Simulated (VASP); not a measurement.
# Cu2O (Pn-3m) in VASP: G0W0 quasiparticle levels with PBEsol

Aim: the G0W0 quasiparticle levels of Cu2O with PBEsol.

Everything below comes from runs of VASP 6.6.1. Logs are shortened: lines on timing, memory, paths and dates and some standing lists are left out, and cuts for length are marked.

### Step 1. The cell of the first run

The structure is cubic, space group Pn-3m (No. 224). Conventional cell: a = 4.246 Å, b = 4.246 Å, c = 4.246 Å, α = 90.00°, β = 90.00°, γ = 90.00°. Within 2.4 Å of Cu (site symmetry -3m) lie 2 O at 1.84 Å. O (site symmetry -43m) has 4 Cu at 1.84 Å within 2.4 Å.

### Step 2. G0W0 quasiparticle levels, PBEsol

Contents of POSCAR:

```
Cu2O
1.0
    4.2460804656      0.0000000000      0.0000000000
    0.0000000000      4.2460804656      0.0000000000
    0.0000000000      0.0000000000      4.2460804656
Cu O
4 2
Direct
    0.2500000000      0.2500000000      0.2500000000
    0.2500000000      0.7500000000      0.7500000000
    0.7500000000      0.7500000000      0.2500000000
    0.7500000000      0.2500000000      0.7500000000
    0.0000000000      0.0000000000      0.0000000000
    0.5000000000      0.5000000000      0.5000000000
```

Contents of INCAR.step1:

```
PREC = Accurate
ENCUT = 500
EDIFF = 1E-8
ISMEAR = 0
SIGMA = 0.01
LREAL = False
LASPH = True
NELM = 60
ALGO = Normal
LWAVE = True
LCHARG = False
GGA = PS
```

Contents of INCAR.step2:

```
PREC = Accurate
ENCUT = 500
EDIFF = 1E-8
ISMEAR = 0
SIGMA = 0.01
LREAL = False
LASPH = True
NELM = 1
ALGO = Exact
LWAVE = True
LCHARG = False
GGA = PS
NBANDS = 129
LOPTICS = True
ISTART = 1
```

Contents of INCAR.step3:

```
PREC = Accurate
ENCUT = 500
EDIFF = 1E-8
ISMEAR = 0
SIGMA = 0.01
LREAL = False
LASPH = True
ALGO = EVGW0
LWAVE = False
LCHARG = False
GGA = PS
NELMGW = 1
NBANDS = 129
ENCUTGW = 60
NOMEGA = 48
PRECFOCK = Fast
ISTART = 1
NBANDSGW = 36
```

Contents of KPOINTS:

```
regular mesh
0
Gamma
  2 2 2
```

Potentials or basis: VASP PAW PBE potentials, release 64 (Cu_GW, O_GW).

On the command line:

```sh
cat potpaw_PBE.64/Cu_GW/POTCAR potpaw_PBE.64/O_GW/POTCAR > POTCAR
cp INCAR.step1 INCAR
mpirun -np 1 vasp_std > vasp.out
cp INCAR.step2 INCAR
mpirun -np 1 vasp_std > vasp.out
cp INCAR.step3 INCAR
mpirun -np 1 vasp_std > vasp.out
```

OUTCAR:

```text
PREC = Accurate
   ENCUT = 500
   EDIFF = 1E-8
   ISMEAR = 0
   LREAL = False
   LASPH = True
   GGA = PS
   NELMGW = 1
   ENCUTGW = 60
   PRECFOCK = Fast
   ISTART = 1

 ion  position               nearest neighbor table
   1  0.250  0.250  0.250-   5 1.84   6 1.84
   2  0.250  0.750  0.750-   5 1.84   6 1.84
   3  0.750  0.750  0.250-   5 1.84   6 1.84
   4  0.750  0.250  0.750-   5 1.84   6 1.84
   5  0.000  0.000  0.000-   1 1.84   2 1.84   3 1.84   4 1.84
   6  0.500  0.500  0.500-   1 1.84   2 1.84   3 1.84   4 1.84

  LATTYP: Found a simple cubic cell.
 ALAT       =     4.2460804656

  Lattice vectors:

 A1 = (   4.2460804656,   0.0000000000,   0.0000000000)
 A2 = (   0.0000000000,   4.2460804656,   0.0000000000)
 A3 = (   0.0000000000,   0.0000000000,   4.2460804656)

Analysis of symmetry for initial positions (statically):
=====================================================================
 Subroutine PRICEL returns:
 Original cell was already a primitive cell.

 Routine SETGRP: Setting up the symmetry group for a
 simple cubic supercell.

 Subroutine GETGRP returns: Found 48 space group operations
 (whereof 24 operations were pure point group operations)
 out of a pool of 48 trial point group operations.

The static configuration has the point symmetry T_d .
 The point group associated with its full space group is O_h .

Analysis of symmetry for dynamics (positions and initial velocities):
=====================================================================
 Subroutine PRICEL returns:
 Original cell was already a primitive cell.

 Routine SETGRP: Setting up the symmetry group for a
 simple cubic supercell.

 Subroutine GETGRP returns: Found 48 space group operations
 (whereof 24 operations were pure point group operations)
 out of a pool of 48 trial point group operations.

The dynamic configuration has the point symmetry T_d .
 The point group associated with its full space group is O_h .

 Subroutine INISYM returns: Found 48 space group operations
 (whereof 24 operations are pure point group operations),
 and found     1 'primitive' translations

----------------------------------------------------------------------------------------

                                     Primitive cell

  volume of cell :      76.5534

  direct lattice vectors                    reciprocal lattice vectors
     4.246080466  0.000000000  0.000000000     0.235511316  0.000000000  0.000000000
     0.000000000  4.246080466  0.000000000     0.000000000  0.235511316  0.000000000
     0.000000000  0.000000000  4.246080466     0.000000000  0.000000000  0.235511316

  length of vectors
     4.246080466  4.246080466  4.246080466     0.235511316  0.235511316  0.235511316

  position of ions in fractional coordinates (direct lattice)
     0.250000000  0.250000000  0.250000000
     0.250000000  0.750000000  0.750000000
     0.750000000  0.750000000  0.250000000
     0.750000000  0.250000000  0.750000000
     0.000000000  0.000000000  0.000000000
     0.500000000  0.500000000  0.500000000

  ion indices of the primitive-cell ions
   primitive index   ion index
                 1           1
                 2           2
                 3           3
                 4           4
                 5           5
                 6           6

----------------------------------------------------------------------------------------

 KPOINTS: regular mesh

Automatic generation of k-mesh.
 Grid dimensions read from file:
 generate k-points for:    2    2    2

 Generating k-lattice:

  Cartesian coordinates                     Fractional coordinates (reciprocal lattice)
     0.117755658  0.000000000  0.000000000     0.500000000  0.000000000  0.000000000
     0.000000000  0.117755658  0.000000000     0.000000000  0.500000000  0.000000000
     0.000000000  0.000000000  0.117755658     0.000000000  0.000000000  0.500000000

  Length of vectors
     0.117755658  0.117755658  0.117755658

  Shift w.r.t. Gamma in fractional coordinates (k-lattice)
     0.000000000  0.000000000  0.000000000

 Subroutine IBZKPT returns following result:
 ===========================================

 Found      4 irreducible k-points:

 Following reciprocal coordinates:
            Coordinates               Weight
  0.000000  0.000000  0.000000      1.000000
  0.500000  0.000000  0.000000      3.000000
  0.500000  0.500000  0.000000      3.000000
  0.500000  0.500000  0.500000      1.000000
   k-points           NKPTS =      4   k-points in BZ     NKDIM =      8   number of bands    NBANDS=    129
   number of dos      NEDOS =    301   number of ions     NIONS =      6
   total plane-waves  NPLWV =  32768
   dimension x,y,z NGX =    32 NGY =   32 NGZ =   32
   dimension x,y,z NGXF=    64 NGYF=   64 NGZF=   64
   ions per type =               4   2
   NGX,Y,Z   is equivalent  to a cutoff of  12.53, 12.53, 12.53 a.u.
   NGXF,Y,Z  is equivalent  to a cutoff of  25.06, 25.06, 25.06 a.u.
 SYSTEM =  unknown system
   PREC   = accura    normal or accurate (medium, high low for compatibility)
   ISTART =      1    job   : 0-new  1-cont  2-samecut
   ICHARG =      0    charge: 1-file 2-atom 10-const
   ISPIN  =      1    spin polarized calculation?
   LNONCOLLINEAR =      F non collinear calculations
   LSORBIT =      F    spin-orbit coupling
   LASPH  =      T    aspherical Exc in radial PAW
   ENCUT  =  500.0 eV  36.75 Ry    6.06 a.u.   7.74  7.74  7.74*2*pi/ulx,y,z
   NELM   =     60;   NELMIN=  2; NELMDL=  0     # of ELM steps
   EDIFF  = 0.1E-07   stopping-criterion for ELM
   LREAL  =      F    real-space projection
   EDIFFG = 0.1E-06   stopping-criterion for IOM
   NSW    =      0    number of steps for IOM
   IBRION =     -1    ionic relax: 0-MD 1-quasi-New 2-CG
   NFREE  =      0    steps in history (QN), initial steepest desc. (CG)
   ISIF   =      0    stress and relaxation
   ISYM   =      3    0-nonsym 1-usesym 2-fastsym
   POTIM  = 0.5000    time-step for ionic-motion
   TEBEG  =    0.0;   TEEND  =   0.0 temperature during run
   PSTRESS=    0.0 pullay stress
   NELECT =      56.0000    total number of electrons
   NUPDOWN=      -1.0000    fix difference up-down
   EMIN   =  10.00;   EMAX   =-10.00  energy-range for DOS
   EFERMI =   0.00;   METHOD = LEGACY
   ISMEAR =     0;   SIGMA  =   0.01  broadening in eV -4-tet -1-fermi 0-gaus
   EFERMI_NEDOS =   21; number of points for ismear=-14 and -15
   IALGO  =     38    algorithm
   IMIX   =      4    mixing-type and parameters
     AMIX     =   0.40;   BMIX     =  1.00
     AMIX_MAG =   1.60;   BMIX_MAG =  1.00
  volume/ion in A,a.u.               =      12.76        86.10
  Fermi-wavevector in a.u.,A,eV,Ry     =   1.475081  2.787499 29.604438  2.175865
  Thomas-Fermi vector in A             =   2.589774
   LORBIT       =      0    0 simple, 1 ext, 2 COOP (PROOUT), +10 PAW based schemes
   GGA     = PS    functional components
   LHFCALC =     T    Hartree Fock is set to
   PRECFOCK=fast      Normal, Fast or Accurate (Low or Medium for compatibility)
   ENCUT4O =  -1.0   cutoff for four orbital integrals eV
   NKREDX  =     1    reduce k-point grid by
   NKREDY  =     1    reduce k-point grid by
   NKREDZ  =     1    reduce k-point grid by
   AEXX    =    1.0000 exact exchange contribution
   HFSCREEN=    0.0000 screening length (either q_TF or 0.3 A-1)
   HFSCREENC=   0.0000 screening length for correlation (either q_TF or 0.3 A-1)
   ENCUTFOCK=  -1.0 apply spherical cutoff to Coloumb kernel
   IVDW    =     0    specifies the selected vdW correction
   LEPSILON=     F    determine dielectric tensor
   LRPA    =     F    only Hartree local field effects (RPA)
   LRPAFORCE           =     F    calculate RPA forces
   ENCUTGW             =  60.0    cutoff for response function in eV
   ENCUTGWSOFT         =  48.0    soft cutoff for Coulomb kernel in GW response function in eV
   ENCUTLF             =  -1.0    cutoff for local field effects
   NELMGW              =     1    number of iterations in solving QP/BSE equation
   NELMHF              =     1    number of iterations in the inner HF iteration
   NKREDLFX            =     1    NKREDLFY  =   1   NKREDLFZ  =   1
 non-spin polarized calculation
 Gauss-broadening in eV      SIGMA  =   0.01
  energy-cutoff  :      500.00
  volume of cell :       76.55
 maximum number of plane-waves:      1956
 NGX is ok and might be reduce to    32
  NGX = 18; NGY = 18; NGZ = 18
   NGX = 15   NGY = 15   NGZ = 15
 maximum number of plane-waves:        88
 NGX is ok and might be reduce to    12

 QP shifts <psi_nk| G(iteration)W_0 |psi_nk>: iteration 1
 for sc-GW calculations column KS-energies equals QP-energies in previous step
 and V_xc(KS)=  KS-energies - (<T + V_ion + V_H > + <T+V_H+V_ion>^1  + <V_x>^1)

 k-point   1 :       0.0000    0.0000    0.0000
  band No.  KS-energies  QP-energies   sigma(KS)   V_xc(KS)     V^pw_x(r,r')   Z            occupation Imag(sigma)

      1     -16.7603     -17.9210     -20.9943     -19.0760     -30.7132       0.6051       2.0000       1.0808
      2     -15.9769     -17.3130     -21.7972     -19.6984     -31.2115       0.6366       2.0000       0.9609
      3      -3.9879      -4.0385     -17.5093     -17.4313     -24.6594       0.6494       2.0000       0.7869
      4      -3.9879      -4.0385     -17.5093     -17.4313     -24.6594       0.6494       2.0000       0.7869
      5      -3.9879      -4.0385     -17.5093     -17.4313     -24.6594       0.6494       2.0000       0.7869
      6      -1.6199      -1.8298     -12.4410     -12.1305     -17.6581       0.6758       2.0000       0.6811
[... 28 lines left out ...]
     35      12.6128      12.9128      -9.1519      -9.5722      -3.3545       0.7136       0.0000      -0.4223
     36      12.6128      12.9128      -9.1519      -9.5722      -3.3545       0.7136       0.0000      -0.4223

 k-point   2 :       0.5000    0.0000    0.0000
  band No.  KS-energies  QP-energies   sigma(KS)   V_xc(KS)     V^pw_x(r,r')   Z            occupation Imag(sigma)

      1     -16.3660     -17.6227     -21.4190     -19.3990     -30.9816       0.6222       2.0000       1.0215
      2     -16.3660     -17.6227     -21.4190     -19.3990     -30.9816       0.6222       2.0000       1.0215
      3      -3.3524      -3.3203     -18.2257     -18.2746     -25.1900       0.6551       2.0000       0.6736
      4      -3.3524      -3.3203     -18.2257     -18.2746     -25.1900       0.6551       2.0000       0.6736
      5      -3.3066      -3.4251     -16.7549     -16.5773     -22.7560       0.6675       2.0000       0.5272
      6      -3.3066      -3.4251     -16.7549     -16.5773     -22.7560       0.6675       2.0000       0.5272
[... 28 lines left out ...]
     35      10.9585      11.1983     -11.0520     -11.3783      -6.1172       0.7349       0.0000      -0.3623
     36      10.9585      11.1983     -11.0520     -11.3783      -6.1172       0.7349       0.0000      -0.3623

 k-point   3 :       0.5000    0.5000    0.0000
  band No.  KS-energies  QP-energies   sigma(KS)   V_xc(KS)     V^pw_x(r,r')   Z            occupation Imag(sigma)

      1     -16.3419     -17.6172     -21.4751     -19.4485     -31.0389       0.6293       2.0000       1.0267
      2     -16.3419     -17.6172     -21.4751     -19.4485     -31.0389       0.6293       2.0000       1.0267
      3      -4.1229      -4.1556     -16.3951     -16.3448     -22.7086       0.6493       2.0000       0.6150
      4      -4.1229      -4.1556     -16.3951     -16.3448     -22.7086       0.6493       2.0000       0.6150
      5      -2.9092      -2.9907     -18.1564     -18.0342     -24.9486       0.6668       2.0000       0.6178
      6      -2.9092      -2.9907     -18.1564     -18.0342     -24.9486       0.6668       2.0000       0.6178
[... 28 lines left out ...]
     35      11.6571      11.9434     -10.9913     -11.3817      -5.7140       0.7333       0.0000      -0.4829
     36      11.6571      11.9434     -10.9913     -11.3817      -5.7140       0.7333       0.0000      -0.4829

 k-point   4 :       0.5000    0.5000    0.5000
  band No.  KS-energies  QP-energies   sigma(KS)   V_xc(KS)     V^pw_x(r,r')   Z            occupation Imag(sigma)

      1     -16.5679     -17.7580     -21.3648     -19.4033     -31.0688       0.6067       2.0000       1.0457
      2     -16.0605     -17.3763     -21.6822     -19.5796     -31.1017       0.6258       2.0000       0.9636
      3      -3.8859      -3.9092     -17.4242     -17.3884     -24.3479       0.6526       2.0000       0.7314
      4      -3.8859      -3.9092     -17.4242     -17.3884     -24.3479       0.6526       2.0000       0.7314
      5      -3.8859      -3.9092     -17.4242     -17.3884     -24.3479       0.6526       2.0000       0.7314
      6      -2.4060      -2.5630     -16.8603     -16.6325     -22.2587       0.6893       2.0000       0.3576
[... 28 lines left out ...]
     35      10.3482      10.6494     -10.0001     -10.3974      -4.6831       0.7580       0.0000      -0.2914
     36      11.1327      12.0463     -11.8176     -13.0215      -5.8996       0.7589       0.0000      -0.4363
```

Wall time 4.4 min (1 thread of Intel Xeon 8259CL, shared host); peak memory 0.74 GiB.

Results:

```
Quasiparticle gap                                   : 1.28 eV
Least direct quasiparticle gap                      : 1.28 eV
Band gap of the starting levels on the mesh         : 0.53 eV
Least direct gap of the starting levels on the mesh : 0.53 eV
```

Caveat: the k points lie up to 0.74 Å⁻¹ apart; screening cutoff and mesh are small and nothing is extrapolated, so the quasiparticle values aren't converged.

Checking the settings:

The output of the VASP run above holds a warning:

```
Automatic setting of frequency mesh for GW failed. Frequency mesh
properly not suitable for determining QP energies. Consider
increasing number of kpoints.
```

The frequency grid, with NOMEGA = 48 and OMEGAMAX left to VASP, is too coarse for a Kohn–Sham gap of 0.53 eV. The warning speaks of k-points, but it appears when OMEGAMAX/NOMEGA is more than about half the Kohn–Sham gap, and a denser frequency grid ends it on the same k mesh.

So the calculation was run again with these lines in the INCAR, all else as before:

```
NOMEGA = 128
OMEGAMAX = 30
```

The warning no longer appears. A third run, with NOMEGA = 224, tests whether that is enough.

|  | first run | second run | third run |
| --- | --- | --- | --- |
| quasiparticle gap (eV) | 1.28 | 1.26 | 1.23 |

Here the coarse grid did little harm: the three gaps lie within 0.05 eV. That could only be known by checking. The k mesh, the bands and the response cutoff are unchanged, so this says nothing about their convergence.

All runs used VASP 6.6.1, the later ones in a build with local bug fixes that don't change this comparison. The second took 80 s on one core of an Intel Xeon 6975P-C, on a shared host.
